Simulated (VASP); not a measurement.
# Pt (P6_3/mmc) in VASP: a series of runs

Pt is run at these levels: PBE; tasks: relaxation of cell and atoms, single point.

Everything below comes from runs of VASP 6.6.1. Logs are shortened: lines on timing, memory, paths and dates and some standing lists are left out, and cuts for length are marked.

### Step 1. The cell of the first run

Symmetry: P6_3/mmc, No. 194, hexagonal system. Conventional cell: a = 2.734 Å, b = 2.734 Å, c = 10.020 Å, α = 90.00°, β = 90.00°, γ = 120.00°. Pt (site symmetry 3m) has 10 Pt at 2.62 to 2.86 Å within 3.5 Å.

### Step 2. Relaxation of cell and atoms, PBE

INCAR reads:

```
SYSTEM = Pt
ALGO     = Normal         ! electronic algorithm
EDIFF    = 1E-6           ! SCF threshold, eV
EDIFFG   = -0.01          ! ionic threshold
ENCUT    = 600            ! plane-wave cutoff, eV
GGA      = PE             ! functional
IBRION   = 2              ! ionic algorithm
ISIF     = 3              ! what is computed and relaxed
ISMEAR   = 0              ! smearing method
LASPH    = .True.         ! aspherical terms in the spheres
LCHARG   = .False.        ! write CHGCAR
LREAL    = .False.        ! projectors in reciprocal space
LWAVE    = .False.        ! write WAVECAR
NELM     = 100            ! most SCF steps
NSW      = 100            ! ionic steps
PREC     = Accurate       ! precision mode
SIGMA    = 0.1            ! smearing width, eV
```

KPOINTS reads:

```
k-points
0
Gamma
  21 21 6
  0 0 0
```

POSCAR reads:

```
Pt
1.0
    2.7339266306      0.0000000000      0.0000000000
   -1.3669633153      2.3676499142      0.0000000000
    0.0000000000      0.0000000000     10.0196711701
Pt
4
Direct
    0.3333333333      0.6666666667      0.1190652069
    0.6666666667      0.3333333333      0.6190652069
    0.3333333333      0.6666666667      0.3809347931
    0.6666666667      0.3333333333      0.8809347931
```

Potentials or basis: VASP PAW PBE potentials, release 64 (Pt).

Run with:

```sh
$ cat potpaw_PBE.64/Pt/POTCAR > POTCAR
$ mpirun -np 1 vasp_std > vasp.out
```

OUTCAR:

```text
SYSTEM = Pt
   EDIFF = 1E-6
   EDIFFG = -0.01
   ENCUT = 600
   GGA = PE
   IBRION = 2
   ISIF = 3
   ISMEAR = 0
   LASPH = .True.
   LREAL = .False.
   NELM = 100
   NSW = 100
   PREC = Accurate

 ion  position               nearest neighbor table
   1  0.333  0.667  0.119-   3 2.62   4 2.86   4 2.86   4 2.86
   2  0.667  0.333  0.619-   4 2.62   3 2.86   3 2.86   3 2.86
   3  0.333  0.667  0.381-   1 2.62   2 2.86   2 2.86   2 2.86
   4  0.667  0.333  0.881-   2 2.62   1 2.86   1 2.86   1 2.86

  LATTYP: Found a hexagonal cell.
 ALAT       =     2.7339266306
 C/A-ratio  =     3.6649378436

  Lattice vectors:

 A1 = (   2.7339266306,   0.0000000000,   0.0000000000)
 A2 = (  -1.3669633153,   2.3676499142,   0.0000000000)
 A3 = (   0.0000000000,   0.0000000000,  10.0196711701)

Analysis of symmetry for initial positions (statically):
=====================================================================
 Subroutine PRICEL returns:
 Original cell was already a primitive cell.

 Routine SETGRP: Setting up the symmetry group for a
 hexagonal supercell.

 Subroutine GETGRP returns: Found 24 space group operations
 (whereof 12 operations were pure point group operations)
 out of a pool of 24 trial point group operations.

The static configuration has the point symmetry D_3d.
 The point group associated with its full space group is D_6h.

Analysis of symmetry for dynamics (positions and initial velocities):
=====================================================================
 Subroutine PRICEL returns:
 Original cell was already a primitive cell.

 Routine SETGRP: Setting up the symmetry group for a
 hexagonal supercell.

 Subroutine GETGRP returns: Found 24 space group operations
 (whereof 12 operations were pure point group operations)
 out of a pool of 24 trial point group operations.

The dynamic configuration has the point symmetry D_3d.
 The point group associated with its full space group is D_6h.

 Subroutine INISYM returns: Found 24 space group operations
 (whereof 12 operations are pure point group operations),
 and found     1 'primitive' translations

----------------------------------------------------------------------------------------

                                     Primitive cell

  volume of cell :      64.8571

  direct lattice vectors                    reciprocal lattice vectors
     2.733926631  0.000000000  0.000000000     0.365774264  0.211179870  0.000000000
    -1.366963315  2.367649914  0.000000000     0.000000000  0.422359739  0.000000000
     0.000000000  0.000000000 10.019671170     0.000000000  0.000000000  0.099803674

  length of vectors
     2.733926631  2.733926631 10.019671170     0.422359739  0.422359739  0.099803674

[... 93 lines left out ...]
   TEBEG  =    0.0;   TEEND  =   0.0 temperature during run
   PSTRESS=    0.0 pullay stress
   NELECT =      40.0000    total number of electrons
   NUPDOWN=      -1.0000    fix difference up-down
   EMIN   =  10.00;   EMAX   =-10.00  energy-range for DOS
   EFERMI =   0.00;   METHOD = LEGACY
   ISMEAR =     0;   SIGMA  =   0.10  broadening in eV -4-tet -1-fermi 0-gaus
   EFERMI_NEDOS =   21; number of points for ismear=-14 and -15
   IALGO  =     38    algorithm
   IMIX   =      4    mixing-type and parameters
     AMIX     =   0.40;   BMIX     =  1.00
     AMIX_MAG =   1.60;   BMIX_MAG =  1.00
  volume/ion in A,a.u.               =      16.21       109.42
  Fermi-wavevector in a.u.,A,eV,Ry     =   1.393506  2.633345 26.420601  1.941859
  Thomas-Fermi vector in A             =   2.517146
   LORBIT       =      0    0 simple, 1 ext, 2 COOP (PROOUT), +10 PAW based schemes
   GGA     = PE    functional components
   LHFCALC =     F    Hartree Fock is set to
   AEXX    =    0.0000 exact exchange contribution
   IVDW    =     0    specifies the selected vdW correction
   LEPSILON=     F    determine dielectric tensor
   LRPA    =     F    only Hartree local field effects (RPA)
 conjugate gradient relaxation of ions
 non-spin polarized calculation
 Gauss-broadening in eV      SIGMA  =   0.10
  energy-cutoff  :      600.00
  volume of cell :       64.86
 maximum number of plane-waves:      2236
 NGX is ok and might be reduce to    24
   NGX = 11   NGY = 11   NGZ = 41

--------------------------------------- Ionic step        1  -------------------------------------------

 number of electron      40.0000005 magnetization

 Free energy of the ion-electron system (eV)
  ---------------------------------------------------
  ext. energy  EPLUGINS =         0.00000000
  ---------------------------------------------------
  free energy    TOTEN  =       -24.09359687 eV

  energy without entropy =      -24.05921868  energy(sigma->0) =      -24.07640777

------------------------ aborting loop because EDIFF is reached ----------------------------------------

  FORCE on cell =-STRESS in cart. coord.  units (eV):
  Direction    XX          YY          ZZ          XY          YZ          ZX
  --------------------------------------------------------------------------------------
  -------------------------------------------------------------------------------------
  Total        0.3555307      0.3555307     -0.3718554      0.0000000      0.0000000      0.0000000
  in kB        8.7827361      8.7827361     -9.1860088      0.0000000      0.0000000      0.0000000
  external PRESSURE =       2.7931545 kB  Pullay stress =       0.0000000 kB
[... 63 lines left out ...]
--------------------------------------- Ionic step        3  -------------------------------------------

 number of electron      40.0000006 magnetization

 E-fermi :   9.9929     XC(G=0): -12.9952

 val. band max:        9.9919618928   @ k =   0.1429   0.1429   0.0000
 cond. band min:       9.9966131302   @ k =   0.2857   0.1429   0.5000
 fundamental gap:      0.0046512374
 Fermi energy:         9.9929253033

 k-point     1 :       0.0000    0.0000    0.0000
  band No.  band energies     occupation
      1       0.4588      2.00000
      2       1.7565      2.00000
      3       2.1742      2.00000
      4       3.0935      2.00000
      5       4.8411      2.00000
      6       5.1475      2.00000
[... 752 lines left out ...]
--------------------------------------- Ionic step        6  -------------------------------------------

 number of electron      40.0000006 magnetization

 Free energy of the ion-electron system (eV)
  ---------------------------------------------------
  ext. energy  EPLUGINS =         0.00000000
  ---------------------------------------------------
  free energy    TOTEN  =       -24.09551809 eV

  energy without entropy =      -24.06187963  energy(sigma->0) =      -24.07869886

 E-fermi :  10.0344     XC(G=0): -13.0081

 val. band max:       10.0343412944   @ k =   0.2857   0.1429   0.1667
 cond. band min:      10.0346935032   @ k =   0.2857   0.1429   0.5000
 fundamental gap:      0.0003522088
 Fermi energy:        10.0344068316

 k-point     1 :       0.0000    0.0000    0.0000
  band No.  band energies     occupation
      1       0.4740      2.00000
      2       1.7774      2.00000
      3       2.2046      2.00000
      4       3.1233      2.00000
      5       4.8721      2.00000
      6       5.1691      2.00000
[... 670 lines left out ...]
  FREE ENERGIE OF THE ION-ELECTRON SYSTEM (eV)
  ---------------------------------------------------
  free  energy   TOTEN  =       -24.0955180879 eV

  energy  without entropy=      -24.0618796350  energy(sigma->0) =      -24.07869886

 reached required accuracy - stopping structural energy minimisation
```

Wall time 17 min (1 thread of Intel Xeon Platinum 8375C at 2.90GHz (Ice Lake), shared host); peak memory 0.42 GiB.

Results:

```
Free energy                            : -24.0955 eV
Relaxed volume                         : 16.22 Å³/atom
Relaxed cell                           : a = 2.742 Å, b = 2.742 Å, c = 9.968 Å, α = 90.00°, β = 90.00°, γ = 120.00°
Space group after relaxing (to 0.05 Å) : P6_3/mmc (No. 194)
Energy gained by relaxing              : 0.5 meV/atom
Ionic steps                            : 6
Pressure after relaxing                : 0.0 GPa
```

The path:
```tsv
step	energy change (eV)	largest force (eV/Å)	pressure (GPa)	volume (Å³)
1	0.0000	0.0077	0.28	64.86
2	-0.0011	0.0445	-0.84	65.12
3	-0.0015	0.0258	-0.46	65.03
4	-0.0014	0.0192	0.68	64.70
5	-0.0019	0.0228	0.05	64.88
6	-0.0019	0.0000	0.02	64.89
```

Final structure:
```
Pt
1.0
     2.74164    0.00000    0.00000
    -1.37082    2.37433    0.00000
     0.00000    0.00000    9.96833
Pt
4
Direct
  0.33333 0.66667 0.11894
  0.66667 0.33333 0.61894
  0.33333 0.66667 0.38106
  0.66667 0.33333 0.88106
```

Caveat: the bands computed are all filled at some k points, so no gap is given; spin-orbit coupling is left out, which moves the levels of the heavy elements.

### Step 3. Single point, PBE

This run uses another cell than the first one, of 15.69 Å³/atom, 0.967 times its volume.

INCAR reads:

```
PREC = Accurate ; ENCUT = 520
EDIFF = 1E-7 ; ISMEAR = 0
SIGMA = 0.1 ; LREAL = F
LASPH = T ; NELM = 100
ALGO = Normal ; ISIF = 2
LWAVE = F ; LCHARG = F
GGA = PE ; NBANDS = 28
```

KPOINTS reads:

```
Automatic mesh
0
Gamma
  9 9 2
```

POSCAR reads:

```
Pt
1.0
    2.7862601618      0.0000000000      0.0000000000
   -1.3931300809      2.4129720817      0.0000000000
    0.0000000000      0.0000000000      9.3321448856
Pt
4
Direct
    0.0000000000      0.0000000000      0.0000000000
    0.0000000000      0.0000000000      0.5000000000
    0.3333333333      0.6666666667      0.7500000000
    0.6666666667      0.3333333333      0.2500000000
```

Potentials or basis: VASP PAW PBE potentials, release 64 (Pt).

Run with:

```sh
$ cat potpaw_PBE.64/Pt/POTCAR > POTCAR
$ mpirun -np 1 vasp_std > vasp.out
```

It took 37 s on 1 thread of Intel Xeon Platinum 8488C (Sapphire Rapids), shared host; peak memory 0.2 GiB.

It converged, with:

```
Free energy            : -24.3056 eV
Pressure               : -0.4 GPa
Band gap on the k mesh : zero (band 20 reaches 10.83 eV, above the bottom of band 21 at 9.62 eV)
```

Stress tensor (GPa, compression positive):
```
-0.36  0.00  0.00
 0.00 -0.36  0.00
 0.00  0.00 -0.60
```

Levels at points of the mesh, in eV from the Fermi level:
```
           k point  band 17  band 18  band 19  band 20  band 21  band 22  band 23  band 24
(0.00, 0.00, 0.00)    -1.89    -1.31    -1.31    -0.90    -0.90    -0.56    -0.16    -0.16
(0.00, 0.00, 0.50)    -1.63    -1.63    -1.63    -1.63    -0.48    -0.48    -0.48    -0.48
```

Caveat: spin-orbit coupling is left out, which moves the levels of the heavy elements.

Refining the calculation:

There is a warning in the output of one of the VASP runs behind these results (Pt, PBE, 21×21×6 mesh):

```
Your highest band is occupied at some k-points! Unless you are
performing a calculation for an insulator or semiconductor, without
unoccupied bands, you have included TOO FEW BANDS!! Please increase
the parameter NBANDS in file INCAR to ensure that the highest band
is unoccupied at all k-points. It is always recommended to include
a few unoccupied bands to accelerate the convergence of
molecular-dynamics runs (even for insulators or semiconductors),
since the presence of unoccupied bands improves wavefunction
prediction and helps to suppress 'band-crossings'.
```

With 24 bands the highest one wasn't always empty. A run without an empty band can't tell whether further states should be occupied, and if they should, its results are off.

The run was repeated with this line in the INCAR, all else as before:

```
NBANDS = 34
```

The warning no longer appears.

|  | first run | second run |
| --- | --- | --- |
| energy per atom, σ → 0 (eV) | -6.0197 | -6.0197 |
| relaxed volume per atom (Å³) | 16.22 | 16.22 |
| relaxed length of the first cell vector (Å) | 2.742 | 2.742 |
| relaxed length of the third cell vector (Å) | 9.968 | 9.967 |

Here the values hardly move, which could only be known by checking.

Both runs used VASP 6.6.1, the later one in a build with local bug fixes. The second took 16 min on one core of an Intel Xeon Platinum 8375C, on a shared host.
